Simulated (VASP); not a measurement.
# TlInTe2: zone-centre modes, functional by functional, part 3 of 4

How much do the zone-centre frequencies of TlInTe2 depend on the functional? The starting structure is a measured crystal structure from the Crystallography Open Database.

VASP 6.6.1.

Results so far: LDA B2g (2) 187.4 cm⁻¹; LDA at the measured cell B2g (2) 180.6 cm⁻¹.

### 4. Modes with PBEsol

Level of this step: PBEsol; plane waves and PAW (Tl_d, Te, In_d) (VASP).

PBEsol restores the gradient expansion of exchange and is tuned for the cells of solids. The cell comes from a relaxation at this level, not shown (252.23 Å³).

File INCAR:

```
SYSTEM = TlInTe2
PREC = Accurate
ENCUT = 450
EDIFF = 1E-08
NELM = 100
ISMEAR = 0
SIGMA = 0.03
LREAL = .FALSE.
ALGO = Normal
GGA = PS
NBANDS = 47
LORBIT = 11
LWAVE = .FALSE.
LCHARG = .FALSE.
KPAR = 8
IBRION = 6
NFREE = 2
POTIM = 0.015
NSW = 1
ISIF = 2
```

File POSCAR:

```
TlInTe2
1.0
   -4.2047393810      4.2047393810      3.5667027777
    4.2047393810     -4.2047393810      3.5667027777
    4.2047393810      4.2047393810     -3.5667027777
Tl Te In
2 4 2
Direct
    0.7500000000      0.7500000000      0.0000000000
    0.2500000000      0.2500000000      0.0000000000
    0.8153667968      0.6846332032      0.5000000000
    0.3153667968      0.8153667968      0.1307335937
    0.1846332032      0.3153667968      0.5000000000
    0.6846332032      0.1846332032      0.8692664063
    0.2500000000      0.7500000000      0.5000000000
    0.7500000000      0.2500000000      0.5000000000
```

File KPOINTS:

```
Automatic mesh
0
Gamma
4 4 4
0 0 0
```

Potentials, in the order of the species: Tl_d, Te and In_d (PBE family, release 64).

Run with:

```
$ mpirun -np 8 vasp_std
```

What it wrote:

```text
[banner, memory and clock lines left out]
running    8 mpi-ranks, on    1 nodes
[...]
[... a notice as in an earlier step ...]

|                                                                             |
|               ----> ADVICE to this user running VASP <----                  |
|                                                                             |
|     You enforced a specific xc type in the INCAR file but a different       |
|     [... a line on the potential file left out ...]
|     I HOPE YOU KNOW WHAT YOU ARE DOING!                                     |
|                                                                             |

 LDA part: xc-table for (Slater+PW92), standard interpolation
 POSCAR, INCAR and KPOINTS ok, starting setup
[...]
entering main loop
       N       E                     dE             d eps       ncg     rms          rms(c)
DAV:   1     0.584343766518E+03    0.58434E+03   -0.30969E+04  1222   0.143E+03
DAV:   2     0.373230877714E+02   -0.54702E+03   -0.52767E+03  1265   0.364E+02
[...]
DAV:   4    -0.282882709051E+02   -0.33566E+01   -0.33390E+01  1501   0.292E+01
[...]
DAV:  14    -0.279364353747E+02    0.48512E-07   -0.36160E-07  1503   0.298E-03    0.208E-03
DAV:  15    -0.279364353570E+02    0.17694E-07   -0.23360E-08  1157   0.890E-04    0.107E-03
DAV:  16    -0.279364353616E+02   -0.45866E-08   -0.51596E-09   842   0.376E-04
   1 F= -.27936435E+02 E0= -.27936435E+02  d E =-.298032E-11
[... from here on, the cycles between the ionic steps are left out ...]
   2 F= -.27936332E+02 E0= -.27936332E+02  d E =-.393674E-11
   3 F= -.27936332E+02 E0= -.27936332E+02  d E =-.511513E-11
   4 F= -.27936300E+02 E0= -.27936300E+02  d E =-.693171E-11
   5 F= -.27936300E+02 E0= -.27936300E+02  d E =-.716442E-11
   6 F= -.27935955E+02 E0= -.27935955E+02  d E =-.672838E-11
   7 F= -.27935951E+02 E0= -.27935951E+02  d E =-.376196E-12
   8 F= -.27935962E+02 E0= -.27935962E+02  d E =-.855639E-11
   9 F= -.27935962E+02 E0= -.27935962E+02  d E =-.646691E-11
  10 F= -.27935864E+02 E0= -.27935864E+02  d E =-.920418E-11
  11 F= -.27935864E+02 E0= -.27935864E+02  d E =-.738339E-11
  12 F= -.27935584E+02 E0= -.27935584E+02  d E =-.333395E-11
  13 F= -.27935583E+02 E0= -.27935583E+02  d E =-.333721E-11
 Finite differences progress:
  Degree of freedom:   6/  6
  Displacement:        2/  2
  Total:              12/ 12
```

Wall time 7.1 min (8 MPI ranks of Intel Xeon Platinum 8124M at 3.00GHz (Skylake/Cascade Lake), shared host); peak memory 5 GiB; 45 min of CPU time.

From OUTCAR (step 4):

```text
  Total        0.0082012      0.0082012     -0.0037947     -0.1198874      0.0000000      0.0000000
  in kB        0.0520933      0.0520933     -0.0241036     -0.7615162      0.0000000      0.0000000
  external PRESSURE =       0.0266943 kB  Pullay stress =       0.0000000 kB

 POSITION                                       TOTAL-FORCE (eV/Angst)
 -----------------------------------------------------------------------------------
      0.00000      0.00000      5.35005         0.000000      0.000000     -0.000283
      0.00000      0.00000      1.78335         0.000000      0.000000     -0.000283
      1.55267      2.65207      3.56670         0.022227     -0.022227     -0.020724
      2.65207     -1.55267      3.56670         0.020723      0.020723     -0.020071
      2.65207      1.55267      0.00000        -0.022227      0.022227     -0.020724
      1.55267      5.75741      0.00000        -0.020723     -0.020723     -0.020071
      4.20474      0.00000      1.76835         0.000000     -0.000000      0.113670
     -0.00000      4.20474      1.78335         0.000000      0.000000     -0.031514
 -----------------------------------------------------------------------------------
    total drift:                               -0.000001     -0.000001     -0.000141

  FREE ENERGIE OF THE ION-ELECTRON SYSTEM (eV)
  ---------------------------------------------------
  free  energy   TOTEN  =       -27.9355834703 eV

  energy  without entropy=      -27.9355834703  energy(sigma->0) =      -27.93558347

[... 1 part as in an earlier step ...]

[... 2 further parts left out ...]
[key lines of the parts left out:]
E-fermi :   5.8980
```

With PBEsol the compared modes are at the top B2g (2) 182.4, Eu (2) 156.3 cm⁻¹, at the bottom A2u (1) 23.6, A2g 22.4 cm⁻¹, with 8 more of the listed ones between; the largest shift among the levels compared is +20.5 cm⁻¹, in A2g, from LDA.

### 5. Modes with PBE

PBE, the usual starting point, adds the gradient of the density. The cell comes from a relaxation at this level, not shown (277.55 Å³).

INCAR: that of step 4 with these lines changed.

```diff
@@ -9,3 +9,3 @@
 ALGO = Normal
-GGA = PS
+GGA = PE
 NBANDS = 47
```

File POSCAR:

```
TlInTe2
1.0
   -4.3554815085      4.3554815085      3.6576678826
    4.3554815085     -4.3554815085      3.6576678826
    4.3554815085      4.3554815085     -3.6576678826
Tl Te In
2 4 2
Direct
    0.7500000000      0.7500000000      0.0000000000
    0.2500000000      0.2500000000      0.0000000000
    0.8213726116      0.6786273884      0.5000000000
    0.3213726116      0.8213726116      0.1427452232
    0.1786273884      0.3213726116      0.5000000000
    0.6786273884      0.1786273884      0.8572547768
    0.2500000000      0.7500000000      0.5000000000
    0.7500000000      0.2500000000      0.5000000000
```

KPOINTS is that of step 4.

Run with:

```
$ mpirun -np 8 vasp_std
```

What it wrote:

```text
[banner, memory and clock lines left out]
running    8 mpi-ranks, on    1 nodes
[...]
[... a notice as in an earlier step ...]

 LDA part: xc-table for (Slater+PW92), standard interpolation
 POSCAR, INCAR and KPOINTS ok, starting setup
[...]
entering main loop
       N       E                     dE             d eps       ncg     rms          rms(c)
DAV:   1     0.560726152847E+03    0.56073E+03   -0.30959E+04  1222   0.140E+03
DAV:   2     0.387684054674E+02   -0.52196E+03   -0.50468E+03  1264   0.344E+02
DAV:   3    -0.224267943098E+02   -0.61195E+02   -0.59410E+02  1465   0.128E+02
DAV:   4    -0.255172119698E+02   -0.30904E+01   -0.30798E+01  1557   0.276E+01
[...]
DAV:  17    -0.250867342755E+02   -0.34356E-07   -0.36906E-09   807   0.547E-04    0.174E-04
DAV:  18    -0.250867342964E+02   -0.20864E-07   -0.15872E-09   772   0.299E-04    0.544E-05
DAV:  19    -0.250867342961E+02    0.32014E-09   -0.66505E-10   779   0.253E-04
   1 F= -.25086734E+02 E0= -.25086734E+02  d E =-.520262E-16
[... from here on, the cycles between the ionic steps are left out ...]
   2 F= -.25086684E+02 E0= -.25086684E+02  d E =-.616131E-16
   3 F= -.25086684E+02 E0= -.25086684E+02  d E =-.620817E-16
   4 F= -.25086629E+02 E0= -.25086629E+02  d E =-.569927E-16
   5 F= -.25086629E+02 E0= -.25086629E+02  d E =-.570244E-16
   6 F= -.25086286E+02 E0= -.25086286E+02  d E =-.455283E-16
   7 F= -.25086324E+02 E0= -.25086324E+02  d E =-.108293E-17
   8 F= -.25086307E+02 E0= -.25086307E+02  d E =-.652416E-16
   9 F= -.25086307E+02 E0= -.25086307E+02  d E =-.651982E-16
  10 F= -.25086197E+02 E0= -.25086197E+02  d E =-.662480E-16
  11 F= -.25086197E+02 E0= -.25086197E+02  d E =-.646959E-16
  12 F= -.25085916E+02 E0= -.25085916E+02  d E =-.184024E-16
  13 F= -.25085916E+02 E0= -.25085916E+02  d E =-.184333E-16
 Finite differences progress:
  Degree of freedom:   6/  6
  Displacement:        2/  2
  Total:              12/ 12
```

It took 8.8 min on 8 MPI ranks; peak memory 5.7 GiB.

From OUTCAR (step 5):

```text
  Total        0.0180431      0.0180431      0.0005464     -0.1050808      0.0000000      0.0000000
  in kB        0.1041564      0.1041564      0.0031544     -0.6065927      0.0000000      0.0000000
  external PRESSURE =       0.0704891 kB  Pullay stress =       0.0000000 kB

 POSITION                                       TOTAL-FORCE (eV/Angst)
 -----------------------------------------------------------------------------------
      0.00000      0.00000      5.48650         0.000000     -0.000000     -0.000529
      0.00000      0.00000      1.82883         0.000000     -0.000000     -0.000529
      1.55602      2.79946      3.65767         0.018590     -0.018590     -0.019598
      2.79946     -1.55602      3.65767         0.019828      0.019828     -0.018956
      2.79946      1.55602      0.00000        -0.018590      0.018590     -0.019598
      1.55602      5.91150      0.00000        -0.019828     -0.019828     -0.018956
      4.35548      0.00000      1.81383        -0.000000     -0.000000      0.108834
     -0.00000      4.35548      1.82883         0.000000     -0.000000     -0.030668
 -----------------------------------------------------------------------------------
    total drift:                               -0.000001     -0.000000      0.001257

  FREE ENERGIE OF THE ION-ELECTRON SYSTEM (eV)
  ---------------------------------------------------
  free  energy   TOTEN  =       -25.0859155780 eV

  energy  without entropy=      -25.0859155780  energy(sigma->0) =      -25.08591558

[... 1 part as in an earlier step ...]

[... 2 further parts left out ...]
[key lines of the parts left out:]
E-fermi :   4.7882
```

With PBE the compared modes are at the top B2g (2) 175.6, Eu (2) 150.8 cm⁻¹, at the bottom Eg (1) 19.9, A2u (1) 13.3 cm⁻¹, with 8 more of the listed ones between; the largest shift among the levels compared is +28.7 cm⁻¹, in A2g, from LDA.

### 6. Modes with PBEsol + D3(BJ)

D3 with Becke-Johnson damping keeps a finite attraction at short range. The cell comes from a relaxation at this level, not shown (234.96 Å³).

INCAR: that of step 5 with these lines changed.

```diff
@@ -9,3 +9,4 @@
 ALGO = Normal
-GGA = PE
+GGA = PS
+IVDW = 12
 NBANDS = 47
```

File POSCAR:

```
TlInTe2
1.0
   -4.0914787429      4.0914787429      3.5088751913
    4.0914787429     -4.0914787429      3.5088751913
    4.0914787429      4.0914787429     -3.5088751913
Tl Te In
2 4 2
Direct
    0.7500000000      0.7500000000      0.0000000000
    0.2500000000      0.2500000000      0.0000000000
    0.8099653517      0.6900346483      0.5000000000
    0.3099653517      0.8099653517      0.1199307033
    0.1900346483      0.3099653517      0.5000000000
    0.6900346483      0.1900346483      0.8800692967
    0.2500000000      0.7500000000      0.5000000000
    0.7500000000      0.2500000000      0.5000000000
```

KPOINTS is that of step 5.

Run with:

```
$ mpirun -np 8 vasp_std
```

What it wrote:

```text
[banner, memory and clock lines left out]
running    8 mpi-ranks, on    1 nodes
[...]
[... a notice as in an earlier step ...]

 [... a notice as in an earlier step ...]

 LDA part: xc-table for (Slater+PW92), standard interpolation
 POSCAR, INCAR and KPOINTS ok, starting setup
[...]
entering main loop
       N       E                     dE             d eps       ncg     rms          rms(c)
DAV:   1     0.600049668993E+03    0.60005E+03   -0.31314E+04  1222   0.147E+03
DAV:   2     0.421696888940E+02   -0.55788E+03   -0.53822E+03  1236   0.378E+02
DAV:   3    -0.246310886414E+02   -0.66801E+02   -0.64566E+02  1480   0.137E+02
DAV:   4    -0.281200921880E+02   -0.34890E+01   -0.34697E+01  1478   0.290E+01
[...]
DAV:  16    -0.278224390894E+02    0.17334E-07   -0.81741E-09   849   0.633E-04    0.742E-04
DAV:  17    -0.278224390999E+02   -0.10475E-07   -0.51576E-09   751   0.423E-04    0.244E-04
DAV:  18    -0.278224390980E+02    0.19054E-08   -0.12034E-09   772   0.329E-04
   1 F= -.31072774E+02 E0= -.31072773E+02  d E =-.218215E-05
[... from here on, the cycles between the ionic steps are left out ...]
   2 F= -.31072600E+02 E0= -.31072599E+02  d E =-.220738E-05
   3 F= -.31072600E+02 E0= -.31072599E+02  d E =-.220753E-05
   4 F= -.31072595E+02 E0= -.31072594E+02  d E =-.202716E-05
   5 F= -.31072595E+02 E0= -.31072594E+02  d E =-.202806E-05
   6 F= -.31072215E+02 E0= -.31072213E+02  d E =-.490912E-05
   7 F= -.31072240E+02 E0= -.31072240E+02  d E =-.896758E-06
   8 F= -.31072241E+02 E0= -.31072240E+02  d E =-.218929E-05
   9 F= -.31072241E+02 E0= -.31072240E+02  d E =-.218937E-05
  10 F= -.31072174E+02 E0= -.31072173E+02  d E =-.218556E-05
  11 F= -.31072174E+02 E0= -.31072173E+02  d E =-.218582E-05
  12 F= -.31071877E+02 E0= -.31071876E+02  d E =-.217690E-05
  13 F= -.31071877E+02 E0= -.31071876E+02  d E =-.217711E-05
 Finite differences progress:
  Degree of freedom:   6/  6
  Displacement:        2/  2
  Total:              12/ 12
```

Elapsed: 7.3 min, on 8 MPI ranks; peak memory 4.9 GiB.

OUTCAR, selected parts (step 6):

```text
 Edisp (eV)   -3.25033

 Edisp (eV)   -3.25033

  Total       0.00038     0.00038     0.00080    -0.13195     0.00000     0.00000
  in kB       0.00259     0.00259     0.00549    -0.89980     0.00000     0.00000
  external pressure =        0.00 kB  Pullay stress =        0.00 kB

 POSITION                                       TOTAL-FORCE (eV/Angst)
 -----------------------------------------------------------------------------------
      0.00000      0.00000      5.26331        -0.000000      0.000000     -0.000255
      0.00000      0.00000      1.75444        -0.000000      0.000000     -0.000255
      1.55505      2.53643      3.50888         0.023222     -0.023222     -0.021785
      2.53643     -1.55505      3.50888         0.024385      0.024385     -0.021142
      2.53643      1.55505      0.00000        -0.023222      0.023222     -0.021785
      1.55505      5.64652     -0.00000        -0.024385     -0.024385     -0.021142
      4.09148     -0.00000      1.73944        -0.000000     -0.000000      0.119403
      0.00000      4.09148      1.75444        -0.000000      0.000000     -0.033038
 -----------------------------------------------------------------------------------
    total drift:                               -0.000000     -0.000000      0.000507

  FREE ENERGIE OF THE ION-ELECTRON SYSTEM (eV)
  ---------------------------------------------------
  free  energy   TOTEN  =       -31.0718773118 eV

  energy  without entropy=      -31.0718751347  energy(sigma->0) =      -31.07187622

[... 1 part as in an earlier step ...]

[... 2 further parts left out ...]
[key lines of the parts left out:]
E-fermi :   6.9333
```

With PBEsol + D3(BJ) the compared modes are at the top B2g (2) 189.7, Eu (2) 161.9 cm⁻¹, at the bottom A2u (1) 33.7, A2g -12.8 cm⁻¹, with 8 more of the listed ones between; A2g, real with LDA, turns imaginary. Imaginary, given as negative numbers: A2g.

### Going back: too coarse a k mesh for the modes

The main run discussed here is shown in an earlier part, not in this one.

The reference modes, of the phonon run of TlInTe2 at LDA with ENCUT = 450, a volume of 30.33 Å³ an atom, a 4×4×4 mesh, PREC = Accurate and EDIFF = 1e-08, come from a 4×4×4 mesh. Force constants can need a much denser mesh than the energy does, above all for a soft mode, which is a small difference of large terms, or where a displacement moves states near the Fermi level. VASP doesn't warn of that.

Below, "first run" is the phonon run of TlInTe2 at LDA with ENCUT = 450, a volume of 30.33 Å³ an atom, a 4×4×4 mesh, PREC = Accurate and EDIFF = 1e-08, whose input and log are not printed here. The reruns have denser meshes. Changes from the first run's INCAR to the rerun's:

```diff
-KPAR = 8
+KPAR = 2
```

The rerun's KPOINTS:

```
Automatic mesh
0
Gamma
10 10 10
0 0 0
```

KPAR sets how the ranks divide the work, and VASP may round the number of bands up to suit it. The runs side by side (optical modes are numbered from each first run's own lowest and followed by their patterns; imaginary ones are negative):

| run | k mesh | optical mode 1 (cm⁻¹) | optical mode 2 (cm⁻¹) | optical mode 16 (cm⁻¹) | wall time |
| --- | --- | --- | --- | --- | --- |
| first run | 4×4×4 | 1.9 | 23.6 | 138.7 | 4.8 min on 8 ranks |
| the same again | 4×4×4 | 1.9 | 23.6 | 138.7 | 3.9 min on 8 ranks |
| test | 6×6×6 | 20.0 | 24.0 | 138.2 | 11 min on 8 ranks |
| test | 8×8×8 | 22.1 | 24.0 | 138.3 | 27 min on 16 ranks |
| rerun | 10×10×10 | 20.2 | 24.0 | 138.2 | 33 min on 16 ranks |

The last three rows agree within 2.2 cm⁻¹, so the tabulated values have converged to about that. The first run was on 8 MPI ranks of Intel Xeon Platinum 8124M at 3.00GHz (Skylake/Cascade Lake), shared host. The later ones used another build of VASP 6.6.1, on AMD EPYC (Zen 3 and Zen 4) in virtual machines on shared hosts, so their times compare only roughly.

The following had the same fault, and got the rerun's setting too:

| run | quantity | first | rerun | wall time of the rerun |
| --- | --- | --- | --- | --- |
| PBEsol phonon run (step 4) | optical mode 1 (cm⁻¹) | 22.4 | 26.8 | 19 min on 32 ranks |
| PBE phonon run (step 5) | optical mode 4 (cm⁻¹) | 30.6 | 31.7 | 27 min on 32 ranks |
| PBEsol with D3(BJ) phonon run (step 6) | optical mode 1 (cm⁻¹) | -12.8 | 22.1 | 19 min on 32 ranks |

Optical mode 1 goes from 1.9 to 20.2 cm⁻¹. The rerun replaces the reference's values. Runs above that weren't repeated still carry their own mesh's error, and shouldn't be taken as converged.

(Part 3 of 4 ends here.)

[Lines on the potential files, build, host, timing and source positions are cut from VASP's logs without a mark.]

[Logs are printed without paths, hosts, clocks, repeated set-up lines and the standing remarks that a program may print on its own settings, such as how far it seeks lower states.]

[Hosts, paths, dates, database ids (printed as entryN), source tags and the programs' standing remarks are cut or masked in the printed files.]
